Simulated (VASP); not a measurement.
# CrTe: input slips in a magnetic run and what they do, part 2 of 2

Some runs on the magnet CrTe get a fault in the input on purpose. Which of them show, and how? The starting structure is a measured crystal structure from the Crystallography Open Database. The reference starts from ferromagnetic moments.

VASP 6.6.1.

Results so far: reference 3.35 μB on Cr; starting moments of zero 0.00 μB on Cr; a total moment fixed by a leftover tag 0.00 μB on Cr; a k mesh far too coarse 3.35 μB on Cr.

### 6. Run with too few electronic steps

Level of this step: PBEsol, spin-polarised from a ferromagnetic start; plane waves and PAW (Te, Cr_pv) (VASP).

A slip made on purpose: too few electronic steps. Against step 2 the input has NELM = 5.

File INCAR:

```
SYSTEM = CrTe
PREC = Accurate
ENCUT = 400
EDIFF = 1E-06
NELM = 5
ISMEAR = 1
SIGMA = 0.15
LREAL = .FALSE.
ALGO = Normal
GGA = PS
NBANDS = 26
ISPIN = 2
MAGMOM = 0 0 3 3
LMAXMIX = 4
LORBIT = 11
LWAVE = .FALSE.
LCHARG = .FALSE.
KPAR = 4
```

File POSCAR:

```
CrTe
1.0
    3.9810000000      0.0000000000      0.0000000000
   -1.9905000000      3.4476471325      0.0000000000
    0.0000000000      0.0000000000      6.2110000000
Te Cr
2 2
Direct
    0.6666666667      0.3333333333      0.7500000000
    0.3333333333      0.6666666667      0.2500000000
    0.0000000000      0.0000000000      0.5000000000
    0.0000000000      0.0000000000      0.0000000000
```

File KPOINTS:

```
Automatic mesh
0
Gamma
10 10 6
0 0 0
```

Potentials, in the order of the species: Te and Cr_pv (PBE family, release 64).

Command:

```bash
$ mpirun -np 4 vasp_std
```

The program printed:

```text
[... set-up lines as in an earlier step ...]
 entering main loop
       N       E                     dE             d eps       ncg     rms          rms(c)
[... 4 cycles as in an earlier step ...]
DAV:   5    -0.283001241070E+02   -0.13860E-01   -0.13857E-01  7942   0.222E+00
 -----------------------------------------------------------------------------
|                                                                             |
|           W    W    AA    RRRRR   N    N  II  N    N   GGGG   !!!           |
|           W    W   A  A   R    R  NN   N  II  NN   N  G    G  !!!           |
|           W    W  A    A  R    R  N N  N  II  N N  N  G       !!!           |
|           W WW W  AAAAAA  RRRRR   N  N N  II  N  N N  G  GGG   !            |
|           WW  WW  A    A  R   R   N   NN  II  N   NN  G    G                |
|           W    W  A    A  R    R  N    N  II  N    N   GGGG   !!!           |
|                                                                             |
|     The electronic self-consistency was not achieved in the given           |
|     number of steps (NELM). The forces and other quantities evaluated       |
|     might not be reliable so examine the results carefully. If you find     |
|     spurious results, we suggest increasing NELM, if you were close to      |
|     convergence or switching to a different ALGO or adjusting the           |
|     density mixing parameters otherwise.                                    |
|                                                                             |
 -----------------------------------------------------------------------------

   1 F= -.28300124E+02 E0= -.28301357E+02  d E =0.369742E-02  mag=     5.9377
```

Wall time 15 s (4 MPI ranks of AMD EPYC 9R14 (Zen 4), shared host); peak memory 1 GiB.

Parts of OUTCAR (step 6):

```text
  Total      -78.3619396    -78.3619396    -79.9579161      0.0000000      0.0000000      0.0000000
  in kB    -1472.7846307  -1472.7846308  -1502.7804377      0.0000000      0.0000000      0.0000000
  external PRESSURE =   -1482.7832331 kB  Pullay stress =       0.0000000 kB

 POSITION                                       TOTAL-FORCE (eV/Angst)
 -----------------------------------------------------------------------------------
      1.99050      1.14922      4.65825        -0.000000      0.000000      0.000000
     -0.00000      2.29843      1.55275         0.000000     -0.000000      0.000000
      0.00000      0.00000      3.10550        -0.000000      0.000000      0.000000
      0.00000      0.00000      0.00000        -0.000000      0.000000      0.000000
 -----------------------------------------------------------------------------------
    total drift:                               -0.000000      0.000000     -0.000000

  FREE ENERGIE OF THE ION-ELECTRON SYSTEM (eV)
  ---------------------------------------------------
  free  energy   TOTEN  =       -28.3001241070 eV

  energy  without entropy=      -28.3038215243  energy(sigma->0) =      -28.30135658

 magnetization (x)
# of ion       s       p       d       tot
------------------------------------------
    1        0.003  -0.053   0.031  -0.020
    2        0.003  -0.053   0.031  -0.020
    3        0.041   0.020   2.577   2.638
    4        0.041   0.020   2.577   2.638
--------------------------------------------------
tot          0.088  -0.067   5.216   5.237

[... 2 parts as in an earlier step ...]

[... 1 further part left out ...]
[key lines of the parts left out:]
E-fermi :   9.7060
```

The electronic loop didn't reach EDIFF within its 5 cycles (NELM).

### 7. Run with a smearing far too wide

A slip made on purpose: a smearing far too wide. Against step 2 the input has ISMEAR = -1 and SIGMA = 0.8 (also changed: NELM).

Edit INCAR of step 6 so:

```diff
@@ -4,5 +4,5 @@
 EDIFF = 1E-06
-NELM = 5
-ISMEAR = 1
-SIGMA = 0.15
+NELM = 60
+ISMEAR = -1
+SIGMA = 0.8
 LREAL = .FALSE.
```

POSCAR is that of step 6.

KPOINTS is that of step 6.

Command:

```bash
$ mpirun -np 4 vasp_std
```

The program printed:

```text
[... set-up lines as in an earlier step ...]
 entering main loop
       N       E                     dE             d eps       ncg     rms          rms(c)
DAV:   1     0.268028822965E+03    0.26803E+03   -0.16476E+04  6776   0.110E+03
DAV:   2    -0.153096171545E+02   -0.28334E+03   -0.27385E+03  6028   0.331E+02
DAV:   3    -0.321513339456E+02   -0.16842E+02   -0.16247E+02  7168   0.812E+01
DAV:   4    -0.326303180570E+02   -0.47898E+00   -0.47237E+00  6822   0.124E+01
[...]
DAV:  17    -0.316706197870E+02   -0.36396E-04   -0.12885E-04  7330   0.567E-02    0.278E-02
DAV:  18    -0.316706261107E+02   -0.63237E-05   -0.25881E-05  6050   0.281E-02    0.702E-03
DAV:  19    -0.316706269675E+02   -0.85684E-06   -0.68422E-06  5418   0.106E-02
 -----------------------------------------------------------------------------
|                                                                             |
|           W    W    AA    RRRRR   N    N  II  N    N   GGGG   !!!           |
|           W    W   A  A   R    R  NN   N  II  NN   N  G    G  !!!           |
|           W    W  A    A  R    R  N N  N  II  N N  N  G       !!!           |
|           W WW W  AAAAAA  RRRRR   N  N N  II  N  N N  G  GGG   !            |
|           WW  WW  A    A  R   R   N   NN  II  N   NN  G    G                |
|           W    W  A    A  R    R  N    N  II  N    N   GGGG   !!!           |
|                                                                             |
|     Your highest band is occupied at some k-points! Unless you are          |
|     performing a calculation for an insulator or semiconductor, without     |
|     unoccupied bands, you have included TOO FEW BANDS!! Please increase     |
|     the parameter NBANDS in file INCAR to ensure that the highest band      |
|     is unoccupied at all k-points. It is always recommended to include      |
|     a few unoccupied bands to accelerate the convergence of                 |
|     molecular-dynamics runs (even for insulators or semiconductors),        |
|     since the presence of unoccupied bands improves wavefunction            |
|     prediction and helps to suppress 'band-crossings'.                      |
|                                                                             |
 -----------------------------------------------------------------------------

   1 F= -.31670627E+02 E0= -.26787988E+02  d E =-.976528E+01  mag=     0.0025
```

Elapsed: 50 s, on 4 MPI ranks; peak memory 1.1 GiB.

From OUTCAR (step 7):

```text
  Total       -1.2574353     -1.2574353     -3.1596791      0.0000000      0.0000000      0.0000000
  in kB      -23.6330465    -23.6330465    -59.3850384      0.0000000      0.0000000      0.0000000
  external PRESSURE =     -35.5503771 kB  Pullay stress =       0.0000000 kB

 POSITION                                       TOTAL-FORCE (eV/Angst)
 -----------------------------------------------------------------------------------
      1.99050      1.14922      4.65825         0.000000     -0.000000     -0.000000
     -0.00000      2.29843      1.55275        -0.000000      0.000000      0.000000
      0.00000      0.00000      3.10550        -0.000000     -0.000000      0.000000
      0.00000      0.00000      0.00000        -0.000000     -0.000000      0.000000
 -----------------------------------------------------------------------------------
    total drift:                               -0.000000      0.000000      0.000000

  FREE ENERGIE OF THE ION-ELECTRON SYSTEM (eV)
  ---------------------------------------------------
  free  energy   TOTEN  =       -31.6706269675 eV

  energy  without entropy=      -21.9053494450  energy(sigma->0) =      -26.78798821

 magnetization (x)
# of ion       s       p       d       tot
------------------------------------------
    1        0.000  -0.000   0.000  -0.000
    2        0.000  -0.000   0.000  -0.000
    3        0.000   0.000   0.002   0.002
    4        0.000   0.000   0.002   0.002
--------------------------------------------------
tot          0.000  -0.000   0.003   0.003

[... 2 parts as in an earlier step ...]

[... 1 further part left out ...]
[key lines of the parts left out:]
E-fermi :   8.3887
```

A smearing far too wide: the moments inside the Cr spheres have a mean size of 0.00 μB, and the cell carries 0.00 μB, with no gap.

### 8. The runs compared

```csv
run,ended,mean size of the moment on Cr (μB),cell (μB),gap on the mesh (eV),core minutes
reference,converged,3.35,7.12,none,2.67
starting moments of zero,converged,0.0,0.0,none,3.0
a total moment fixed by a leftover tag,converged,0.0,0.0,-,2.6
a k mesh far too coarse,converged,3.35,7.04,-,0.32
too few electronic steps,not converged,-,-,-,0.987
a smearing far too wide,converged,0.0,0.0,none,3.33
```

Core minutes are wall time times ranks of the run shown, on a shared host.

### 9. Summary of results

- mean size of the moment on Cr, reference: 3.35 μB
- mean size of the moment on Cr, starting moments of zero: 0.00 μB
- mean size of the moment on Cr, a total moment fixed by a leftover tag: 0.00 μB
- mean size of the moment on Cr, a k mesh far too coarse: 3.35 μB
- mean size of the moment on Cr, a smearing far too wide: 0.00 μB
- run with too few electronic steps: not converged

**Reading.** The run with too few electronic steps didn't converge. Finished, but with signs in the output that stand out against the reference: starting moments of zero, with the Cr moment changed from 3.35 to 0.00 μB and the energy by +495 meV an atom (signs: no moments, where the reference has up to 3.35 μB and a stress of up to 17.4 GPa); a total moment fixed by a leftover tag, with the Cr moment changed from 3.35 to 0.00 μB and the energy by +495 meV an atom (signs: a largest site moment of 0.00 μB against 3.35 μB and a stress of up to 17.4 GPa); a k mesh far too coarse, with the Cr moment kept and the energy by +149 meV an atom (signs: a stress of up to 6.9 GPa); a smearing far too wide, with the Cr moment changed from 3.35 to 0.00 μB (signs: a warning that the highest band is occupied, a largest site moment of 0.00 μB against 3.35 μB, a stress of up to 5.9 GPa and a large entropy term in the energy). Further runs on this material are not shown.

[Lines on the potential files, build, host, timing and source positions are cut from VASP's logs without a mark.]

[Logs are printed without paths, hosts, clocks, repeated set-up lines and the standing remarks that a program may print on its own settings, such as how far it seeks lower states.]

[Hosts, paths, dates, database ids (printed as entryN), source tags and the programs' standing remarks are cut or masked in the printed files.]
